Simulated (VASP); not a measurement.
# 1T-HfTe2 monolayer and its bilayer, part 5 of 8

What are the lattice, gap and band positions of 1T-HfTe2 monolayer, and what does a second sheet change?

VASP 6.6.1, plane waves and PAW; the level of theory is named at each step.

So far. Step 6 (The slab in a field, field 0.1): Energy at zero smearing: -98.17629 eV.

## Step 7: With spin-orbit coupling

This step: r2SCAN with rVV10, spin-orbit coupling; plane waves and PAW (Hf, Te) (VASP 6.6.1).

For heavy elements spin-orbit coupling shifts the highest filled levels.

INCAR reads:

```
SYSTEM = HfTe2
PREC = Normal
ENCUT = 350
EDIFF = 1E-06
NELM = 120
ISMEAR = 0
SIGMA = 0.03
LREAL = .FALSE.
ALGO = Normal
METAGGA = R2SCAN
LUSE_VDW = .TRUE.
IVDW_NL = 2
BPARAM = 11.95
CPARAM = 0.0093
LASPH = .TRUE.
LNONCOLLINEAR = .TRUE.
MAGMOM = 0 0 0 0 0 0 0 0 0
NBANDS = 28
GGA_COMPAT = .FALSE.
LSORBIT = .TRUE.
LMAXMIX = 4
LWAVE = .FALSE.
LCHARG = .FALSE.
KPAR = 4
IDIPOL = 3
LDIPOL = .TRUE.
DIPOL = 0.5 0.5 0.5
```

POSCAR reads:

```
HfTe2
1.0
    3.9548727470      0.0000000000      0.0000000000
   -1.9774363735      3.4250202676      0.0000000000
    0.0000000000      0.0000000000     22.0000000000
Hf Te
1 2
Direct
    0.0000000000      0.0000000000      0.5000000000
    0.3333333333      0.6666666667      0.4206639257
    0.6666666667      0.3333333333      0.5793360743
```

KPOINTS reads:

```
Automatic mesh
0
Gamma
9 9 1
0 0 0
```

KPOINTS_OPT reads:

```
Line mode
14
Line-mode
Reciprocal
  0.00000000   0.00000000   0.00000000 GAMMA
  0.50000000   0.00000000   0.00000000 M

  0.50000000   0.00000000   0.00000000 M
  0.33333333   0.33333333   0.00000000 K

  0.33333333   0.33333333   0.00000000 K
  0.00000000   0.00000000   0.00000000 GAMMA
```

The projector-augmented-wave data sets are Hf and Te (PBE family, release 64).

On the command line:

```sh
$ mpirun -np 4 vasp_ncl
```

Log:

```text
[... set-up lines as in an earlier step ...]
 entering main loop
       N       E                     dE             d eps       ncg     rms          rms(c)
Total rVV10 correction in eV:      0.6494580    27.5543061
Total rVV10 correction in eV:      0.6494580    27.5543061
Total rVV10 correction in eV:      0.6494580    27.5543061
Total rVV10 correction in eV:      0.6494580    27.5543061
DAV:   1     0.126641534191E+01    0.12664E+01   -0.37172E+03   672   0.578E+02
DAV:   2    -0.892186891197E+02   -0.90485E+02   -0.85715E+02  1012   0.126E+02
DAV:   3    -0.998588700649E+02   -0.10640E+02   -0.10500E+02   916   0.479E+01
DAV:   4    -0.100287921641E+03   -0.42905E+00   -0.42702E+00  1020   0.113E+01
DAV:   5    -0.100297900670E+03   -0.99790E-02   -0.99615E-02  1000   0.185E+00    0.113E+01
Total rVV10 correction in eV:      0.6521864    27.5547641
Total rVV10 correction in eV:      0.6521864    27.5547641
Total rVV10 correction in eV:      0.6521864    27.5547641
Total rVV10 correction in eV:      0.6521864    27.5547641
DAV:   6    -0.984363260132E+02    0.18616E+01   -0.17833E+00   892   0.769E+00    0.852E+00
Total rVV10 correction in eV:      0.6488704    27.5558265
Total rVV10 correction in eV:      0.6488704    27.5558265
Total rVV10 correction in eV:      0.6488704    27.5558265
Total rVV10 correction in eV:      0.6488704    27.5558265
DAV:   7    -0.984514259776E+02   -0.15100E-01   -0.40840E-01   848   0.359E+00    0.319E+00
Total rVV10 correction in eV:      0.6491279    27.5568477
Total rVV10 correction in eV:      0.6491279    27.5568477
Total rVV10 correction in eV:      0.6491279    27.5568477
Total rVV10 correction in eV:      0.6491279    27.5568477
DAV:   8    -0.984509036580E+02    0.52232E-03   -0.98200E-02   900   0.166E+00    0.112E+00
Total rVV10 correction in eV:      0.6502226    27.5568174
Total rVV10 correction in eV:      0.6502226    27.5568174
Total rVV10 correction in eV:      0.6502226    27.5568174
Total rVV10 correction in eV:      0.6502226    27.5568174
DAV:   9    -0.984520522032E+02   -0.11485E-02   -0.92430E-03   884   0.510E-01    0.773E-01
Total rVV10 correction in eV:      0.6516793    27.5568933
Total rVV10 correction in eV:      0.6516793    27.5568933
Total rVV10 correction in eV:      0.6516793    27.5568933
Total rVV10 correction in eV:      0.6516793    27.5568933
DAV:  10    -0.984530826885E+02   -0.10305E-02   -0.17629E-03   888   0.270E-01    0.247E-01
Total rVV10 correction in eV:      0.6526688    27.5567319
Total rVV10 correction in eV:      0.6526688    27.5567319
Total rVV10 correction in eV:      0.6526688    27.5567319
Total rVV10 correction in eV:      0.6526688    27.5567319
DAV:  11    -0.984537427393E+02   -0.66005E-03   -0.33244E-04   860   0.119E-01    0.149E-01
Total rVV10 correction in eV:      0.6534411    27.5565604
Total rVV10 correction in eV:      0.6534411    27.5565604
[...]
Total rVV10 correction in eV:      0.6564565    27.5543917
Total rVV10 correction in eV:      0.6564565    27.5543917
Total rVV10 correction in eV:      0.6564565    27.5543917
Total rVV10 correction in eV:      0.6564565    27.5543917
DAV: 120    -0.984567396448E+02   -0.83859E-05   -0.21964E-04   672   0.177E-01
 -----------------------------------------------------------------------------
|                                                                             |
|           W    W    AA    RRRRR   N    N  II  N    N   GGGG   !!!           |
|           W    W   A  A   R    R  NN   N  II  NN   N  G    G  !!!           |
|           W    W  A    A  R    R  N N  N  II  N N  N  G       !!!           |
|           W WW W  AAAAAA  RRRRR   N  N N  II  N  N N  G  GGG   !            |
|           WW  WW  A    A  R   R   N   NN  II  N   NN  G    G                |
|           W    W  A    A  R    R  N    N  II  N    N   GGGG   !!!           |
|                                                                             |
|     The electronic self-consistency was not achieved in the given           |
|     number of steps (NELM). The forces and other quantities evaluated       |
|     might not be reliable so examine the results carefully. If you find     |
|     spurious results, we suggest increasing NELM, if you were close to      |
|     convergence or switching to a different ALGO or adjusting the           |
|     density mixing parameters otherwise.                                    |
|                                                                             |
 -----------------------------------------------------------------------------

Total rVV10 correction in eV:      0.6564650    27.5543067
Total rVV10 correction in eV:      0.6564650    27.5543067
Total rVV10 correction in eV:      0.6564650    27.5543067
Total rVV10 correction in eV:      0.6564650    27.5543067
Total rVV10 correction in eV:      0.6564575    27.5543908
Total rVV10 correction in eV:      0.6564575    27.5543908
Total rVV10 correction in eV:      0.6564575    27.5543908
Total rVV10 correction in eV:      0.6564575    27.5543908
   1 F= -.98456740E+02 E0= -.98456347E+02  d E =-.785202E-03  mag=     0.0000    -0.0000     0.0000
 Start KPOINTS_OPT (optional k-point list driver)
k-point batch [1-12\42]
       N       E                     dE             ncg
DAV:   1    -0.112503509696E+03   -0.17208E+04      672
DAV:   2    -0.109343994905E+04   -0.98094E+03      992
DAV:   3    -0.122948566600E+04   -0.13605E+03      912
[... 3 lines left out ...]
DAV:   7    -0.123625801912E+04   -0.71939E-04     1004
DAV:   8    -0.123625802172E+04   -0.25996E-05      932
DAV:   9    -0.123625802185E+04   -0.13550E-06      688
[...]
k-point batch [37-42\42]
       N       E                     dE             ncg
DAV:   1     0.181057224555E+04   -0.27351E+03      336
DAV:   2     0.133814359399E+04   -0.47243E+03      500
DAV:   3     0.126395987407E+04   -0.74184E+02      464
[... 3 lines left out ...]
DAV:   7     0.126015529854E+04   -0.56016E-04      516
DAV:   8     0.126015529604E+04   -0.25042E-05      540
DAV:   9     0.126015529594E+04   -0.91750E-07      364
```

Run time: 16 min. Hardware: 4 MPI ranks of Intel Xeon 6975P-C (Granite Rapids), shared host; peak memory 2.9 GiB.

From OUTCAR (step 7):

```text
 dipolmoment           0.000000      0.000000     -0.000000 electrons x Angstroem

 k-point     1 :       0.0000    0.0000    0.0000
  band No.  band energies     occupation
    ...
     10      -4.0103      1.00000
     11      -3.4444      1.00000
     12      -3.4444      1.00000
     13      -1.7652      1.00000
     14      -1.7652      1.00000
     15      -1.1533      0.00000
     16      -1.1530      0.00000
     17      -0.8667      0.00000
     18      -0.8667      0.00000
     19      -0.7668      0.00000
    ...

  Total        0.1420559      0.1420559     -0.0852284      0.0000000     -0.0000000      0.0000000
  in kB        0.7637507      0.7637507     -0.4582226      0.0000000     -0.0000000      0.0000000
  external PRESSURE =       0.3564263 kB  Pullay stress =       0.0000000 kB

 POSITION                                       TOTAL-FORCE (eV/Angst)
 -----------------------------------------------------------------------------------
      0.00000      0.00000     11.00000        -0.000000     -0.000000     -0.000000
     -0.00000      2.28335      9.25461         0.000000     -0.000000      0.014498
      1.97744      1.14167     12.74539        -0.000000      0.000000     -0.014498
 -----------------------------------------------------------------------------------
    total drift:                               -0.000000     -0.000000     -0.000000

  FREE ENERGIE OF THE ION-ELECTRON SYSTEM (eV)
  ---------------------------------------------------
  free  energy   TOTEN  =       -98.4567396448 eV

  energy  without entropy=      -98.4559544423  energy(sigma->0) =      -98.45634704

 vacuum level on the upper side and lower side of the slab         3.183         3.183

 Spin-Orbit-Coupling matrix elements
 Ion:    1  E_soc:     -0.1837628
 Ion:    2  E_soc:     -0.1928156
 Ion:    3  E_soc:     -0.1928156

[... 7 parts as in an earlier step ...]

[... 11 further parts left out ...]
[key lines of the parts left out:]
E-fermi :  -1.6294
```

The electronic loop did not meet EDIFF within NELM cycles, so this run is left out of the comparison.

## Step 8: A rigid stacking

This step: r2SCAN with rVV10; plane waves and PAW (Hf, Te) (VASP 6.6.1).

System of this step: bilayer of 1T-HfTe2 monolayer. The cell holds 6 atoms: 2 Hf and 4 Te. Cell: a = 3.955 Å, b = 3.955 Å, c = 27.082 Å, α = 90.0°, β = 90.0°, γ = 120.0°. upper sheet same orientation, shifted by (0.00, 0.00). Vacuum lies along c.

Two rigid sheets are set at a typed distance in several high-symmetry stackings, to find where to start. The upper sheet is shifted or turned in the plane and never flipped over.

INCAR reads:

```
SYSTEM = HfTe2
PREC = Normal
ENCUT = 350
EDIFF = 1E-05
NELM = 120
ISMEAR = 0
SIGMA = 0.03
LREAL = .FALSE.
ALGO = Normal
METAGGA = R2SCAN
LUSE_VDW = .TRUE.
IVDW_NL = 2
BPARAM = 11.95
CPARAM = 0.0093
LASPH = .TRUE.
NBANDS = 22
LORBIT = 11
LWAVE = .FALSE.
LCHARG = .FALSE.
KPAR = 4
IDIPOL = 3
LDIPOL = .TRUE.
DIPOL = 0.5 0.5 0.5
```

POSCAR reads:

```
HfTe2
1.0
    3.9548727470      0.0000000000      0.0000000000
   -1.9774363735      3.4250202676      0.0000000000
    0.0000000000      0.0000000000     27.0815745384
Hf Te
2 4
Direct
    0.0000000000      0.0000000000      0.3783160300
    0.0000000000      0.0000000000      0.6216839700
    0.3333333300      0.6666666700      0.3138665400
    0.6666666700      0.3333333300      0.4427655100
    0.3333333300      0.6666666700      0.5572344900
    0.6666666700      0.3333333300      0.6861334600
```

KPOINTS is that of step 7.

On the command line:

```sh
$ mpirun -np 4 vasp_std
```

Log:

```text
[banner, memory and clock lines left out]
running    4 mpi-ranks, on    1 nodes
 distrk:  each k-point on    1 cores,    4 groups
 distr:  one band on    1 cores,    1 groups

 POSCAR found type information on POSCAR HfTe
 POSCAR found :  2 types and       6 ions
 [... a notice as in an earlier step ...]

 [... a notice as in an earlier step ...]

 LDA part: xc-table for (None), standard interpolation
 POSCAR, INCAR and KPOINTS ok, starting setup
 FFT: planning ... GRIDC
 FFT: planning ... GRID_SOFT
[... 20 lines left out ...]
Total rVV10 correction in eV:      1.0940251    55.1097839
Total rVV10 correction in eV:      1.0940251    55.1097839
DAV:   7    -0.196573048704E+03   -0.37160E-01   -0.80177E-01   642   0.440E+00    0.347E+00
Total rVV10 correction in eV:      1.0962989    55.1100034
Total rVV10 correction in eV:      1.0962989    55.1100034
Total rVV10 correction in eV:      1.0962989    55.1100034
Total rVV10 correction in eV:      1.0962989    55.1100034
DAV:   8    -0.196590052856E+03   -0.17004E-01   -0.24325E-01   722   0.201E+00    0.116E+00
Total rVV10 correction in eV:      1.0993244    55.1099090
Total rVV10 correction in eV:      1.0993244    55.1099090
Total rVV10 correction in eV:      1.0993244    55.1099090
Total rVV10 correction in eV:      1.0993244    55.1099090
DAV:   9    -0.196595029784E+03   -0.49769E-02   -0.28472E-02   712   0.746E-01    0.625E-01
Total rVV10 correction in eV:      1.1017456    55.1097828
Total rVV10 correction in eV:      1.1017456    55.1097828
Total rVV10 correction in eV:      1.1017456    55.1097828
Total rVV10 correction in eV:      1.1017456    55.1097828
DAV:  10    -0.196595624488E+03   -0.59470E-03   -0.97073E-03   712   0.408E-01    0.248E-01
Total rVV10 correction in eV:      1.1024028    55.1096222
Total rVV10 correction in eV:      1.1024028    55.1096222
Total rVV10 correction in eV:      1.1024028    55.1096222
Total rVV10 correction in eV:      1.1024028    55.1096222
DAV:  11    -0.196595938745E+03   -0.31426E-03   -0.16751E-03   728   0.180E-01    0.136E-01
Total rVV10 correction in eV:      1.1038690    55.1093668
Total rVV10 correction in eV:      1.1038690    55.1093668
Total rVV10 correction in eV:      1.1038690    55.1093668
Total rVV10 correction in eV:      1.1038690    55.1093668
DAV:  12    -0.196596622950E+03   -0.68420E-03   -0.49116E-04   694   0.121E-01    0.498E-02
Total rVV10 correction in eV:      1.1040721    55.1092451
Total rVV10 correction in eV:      1.1040721    55.1092451
Total rVV10 correction in eV:      1.1040721    55.1092451
Total rVV10 correction in eV:      1.1040721    55.1092451
DAV:  13    -0.196596809153E+03   -0.18620E-03   -0.11448E-04   760   0.455E-02    0.288E-02
Total rVV10 correction in eV:      1.1050238    55.1088881
Total rVV10 correction in eV:      1.1050238    55.1088881
Total rVV10 correction in eV:      1.1050238    55.1088881
Total rVV10 correction in eV:      1.1050238    55.1088881
DAV:  14    -0.196597427573E+03   -0.61842E-03   -0.31911E-04   594   0.886E-02    0.202E-02
Total rVV10 correction in eV:      1.1051185    55.1088268
Total rVV10 correction in eV:      1.1051185    55.1088268
Total rVV10 correction in eV:      1.1051185    55.1088268
Total rVV10 correction in eV:      1.1051185    55.1088268
DAV:  15    -0.196597500243E+03   -0.72670E-04   -0.16137E-05   476   0.248E-02    0.965E-03
Total rVV10 correction in eV:      1.1057590    55.1086034
Total rVV10 correction in eV:      1.1057590    55.1086034
Total rVV10 correction in eV:      1.1057590    55.1086034
Total rVV10 correction in eV:      1.1057590    55.1086034
DAV:  16    -0.196597857001E+03   -0.35676E-03   -0.14976E-04   546   0.667E-02    0.617E-03
Total rVV10 correction in eV:      1.1059040    55.1086034
Total rVV10 correction in eV:      1.1059040    55.1086034
Total rVV10 correction in eV:      1.1059040    55.1086034
Total rVV10 correction in eV:      1.1059040    55.1086034
DAV:  17    -0.196597905693E+03   -0.48693E-04   -0.19394E-05   474   0.401E-02    0.443E-03
Total rVV10 correction in eV:      1.1059854    55.1086034
Total rVV10 correction in eV:      1.1059854    55.1086034
Total rVV10 correction in eV:      1.1059854    55.1086034
Total rVV10 correction in eV:      1.1059854    55.1086034
DAV:  18    -0.196597987151E+03   -0.81458E-04   -0.49561E-05   500   0.330E-02    0.276E-03
Total rVV10 correction in eV:      1.1059845    55.1086035
Total rVV10 correction in eV:      1.1059845    55.1086035
Total rVV10 correction in eV:      1.1059845    55.1086035
Total rVV10 correction in eV:      1.1059845    55.1086035
DAV:  19    -0.196598053289E+03   -0.66138E-04   -0.20647E-05   460   0.275E-02    0.157E-03
Total rVV10 correction in eV:      1.1059722    55.1086261
Total rVV10 correction in eV:      1.1059722    55.1086261
Total rVV10 correction in eV:      1.1059722    55.1086261
Total rVV10 correction in eV:      1.1059722    55.1086261
DAV:  20    -0.196598083720E+03   -0.30431E-04   -0.27372E-06   352   0.138E-02    0.131E-03
Total rVV10 correction in eV:      1.1059674    55.1086203
Total rVV10 correction in eV:      1.1059674    55.1086203
Total rVV10 correction in eV:      1.1059674    55.1086203
Total rVV10 correction in eV:      1.1059674    55.1086203
DAV:  21    -0.196598106285E+03   -0.22565E-04   -0.12675E-06   312   0.910E-03    0.547E-04
Total rVV10 correction in eV:      1.1059669    55.1086162
Total rVV10 correction in eV:      1.1059669    55.1086162
Total rVV10 correction in eV:      1.1059669    55.1086162
Total rVV10 correction in eV:      1.1059669    55.1086162
DAV:  22    -0.196598118716E+03   -0.12431E-04   -0.12932E-06   358   0.661E-03    0.740E-04
Total rVV10 correction in eV:      1.1059654    55.1086133
Total rVV10 correction in eV:      1.1059654    55.1086133
Total rVV10 correction in eV:      1.1059654    55.1086133
Total rVV10 correction in eV:      1.1059654    55.1086133
DAV:  23    -0.196598119585E+03   -0.86880E-06   -0.27991E-07   264   0.468E-03
Total rVV10 correction in eV:      1.1059649    55.1086059
Total rVV10 correction in eV:      1.1059649    55.1086059
Total rVV10 correction in eV:      1.1059649    55.1086059
Total rVV10 correction in eV:      1.1059649    55.1086059
Total rVV10 correction in eV:      1.1059643    55.1086090
Total rVV10 correction in eV:      1.1059643    55.1086090
Total rVV10 correction in eV:      1.1059643    55.1086090
Total rVV10 correction in eV:      1.1059643    55.1086090
   1 F= -.19659812E+03 E0= -.19659749E+03  d E =-.125820E-02
```

The job ended after 95 s (4 MPI ranks; peak memory 1.5 GiB).

Parts of OUTCAR (step 8):

```text
   k-points           NKPTS =     12   k-points in BZ     NKDIM =     12   number of bands    NBANDS=     22

   ENCUT  =  350.0 eV  25.72 Ry    5.07 a.u.   6.03  6.03 41.31*2*pi/ulx,y,z

   NELECT =      32.0000    total number of electrons

 E-fermi :   0.2658

 k-point     1 :       0.0000    0.0000    0.0000
  band No.  band energies     occupation
    ...
      8      -2.2227      2.00000
      9      -2.1783      2.00000
     10      -2.1783      2.00000
     11      -1.8974      2.00000
     12      -0.5497      2.00000
     13       0.3021      0.08716
     14       0.3021      0.08715
     15       0.4536      0.00000
     16       0.4536      0.00000
     17       1.1537      0.00000
    ...

  Total       -0.0118230     -0.0118230      0.4286471      0.0000000      0.0000000      0.0000000
  in kB       -0.0516380     -0.0516380      1.8721509      0.0000000      0.0000000      0.0000000
  external PRESSURE =       0.5896250 kB  Pullay stress =       0.0000000 kB

 POSITION                                       TOTAL-FORCE (eV/Angst)
 -----------------------------------------------------------------------------------
      0.00000      0.00000     10.24539         0.000000     -0.000000      0.025942
      0.00000      0.00000     16.83618         0.000000      0.000000     -0.025942
     -0.00000      2.28335      8.50000        -0.000000      0.000000     -0.027097
      1.97744      1.14167     11.99079         0.000000     -0.000000     -0.131831
     -0.00000      2.28335     15.09079        -0.000000      0.000000      0.131831
      1.97744      1.14167     18.58157        -0.000000     -0.000000      0.027097
 -----------------------------------------------------------------------------------
    total drift:                               -0.000000     -0.000000      0.000000

  FREE ENERGIE OF THE ION-ELECTRON SYSTEM (eV)
  ---------------------------------------------------
  free  energy   TOTEN  =      -196.5981195846 eV

  energy  without entropy=     -196.5968613875  energy(sigma->0) =     -196.59749049

 vacuum level on the upper side and lower side of the slab         5.133         5.133

[... 3 parts as in an earlier step ...]

[... 13 further parts left out ...]
```

This step gave:

- electronic cycles: 23
- electrons: 32
- free energy (TOTEN): -196.5981 eV
- energy at zero smearing: -196.5975 eV
- Fermi energy: 0.2658 eV
- dipole moment: 0, 0, 0 e·Å

Force by atom:

```csv
atom,x (eV/Å),y (eV/Å),z (eV/Å),size
Hf1,0.000,0.000,0.026,0.026
Hf2,0.000,0.000,-0.026,0.026
Te3,0.000,0.000,-0.027,0.027
Te4,0.000,0.000,-0.132,0.132
Te5,0.000,0.000,0.132,0.132
Te6,0.000,0.000,0.027,0.027
```

Energy at zero smearing: -196.59749 eV.

## Mending the failed run

The band run in step 7 didn't reach self-consistency in the 120 steps that NELM allowed.

VASP says so:

```text
|     The electronic self-consistency was not achieved in the given           |
|     number of steps (NELM). The forces and other quantities evaluated       |
|     might not be reliable so examine the results carefully. If you find     |
|     spurious results, we suggest increasing NELM, if you were close to      |
|     convergence or switching to a different ALGO or adjusting the           |
|     density mixing parameters otherwise.                                    |
```

The new tries, beside the failed run:

| run | outcome | wall time |
| --- | --- | --- |
| first run | not converged after 120 cycles | 16 min |
| the same settings | not converged after 120 cycles | 17 min |
| more electronic steps | not converged after 400 cycles | 60 min |
| gentler mixing of the density and more electronic steps | converged after 400 cycles | 66 min |

The first run was on 4 MPI ranks of Intel Xeon 6975P-C (Granite Rapids), shared host. The new runs used another build of VASP 6.6.1, on 8 MPI ranks of AMD EPYC (Zen 3) in a virtual machine, shared host. The input that worked differs from the first in these lines:

```diff
-NELM = 120
+NELM = 400
+AMIN = 0.01
+AMIX = 0.1
+BMIX = 1
+AMIX_MAG = 0.4
+BMIX_MAG = 1
```

Started by `mpirun -np 8 vasp_ncl`, it ends with:

```text
DAV: 400    -0.984569915833E+02   -0.99948E-07   -0.99105E-06   672   0.357E-02
Total rVV10 correction in eV:      0.6564616    27.5543067
Total rVV10 correction in eV:      0.6564616    27.5543067
Total rVV10 correction in eV:      0.6564616    27.5543067
Total rVV10 correction in eV:      0.6564616    27.5543067
Total rVV10 correction in eV:      0.6564641    27.5543495
Total rVV10 correction in eV:      0.6564641    27.5543495
Total rVV10 correction in eV:      0.6564641    27.5543495
Total rVV10 correction in eV:      0.6564641    27.5543495
   1 F= -.98456992E+02 E0= -.98456599E+02  d E =-.785205E-03  mag=    -0.0000    -0.0000     0.0000
```

Among its results: energy -98.4566 eV; no gap. A cycle that is hard to converge can have several self-consistent states close together, and this doesn't show that it found the lowest.

(Continued in part 6 of 8.)

[Lines on the potential files, build, host, timing and source positions are cut from VASP's logs without a mark.]

[Logs are printed without paths, hosts, clocks, repeated set-up lines and the standing remarks that a program may print on its own settings, such as how far it seeks lower states.]

[Hosts, paths, dates, database ids (printed as entryN), source tags and the programs' standing remarks are cut or masked in the printed files.]

[Runs that stopped without an error message from VASP are left out.]

[In band tables of VASP the shares of atoms and orbitals are scaled to a sum of 1 inside the atoms' spheres.]
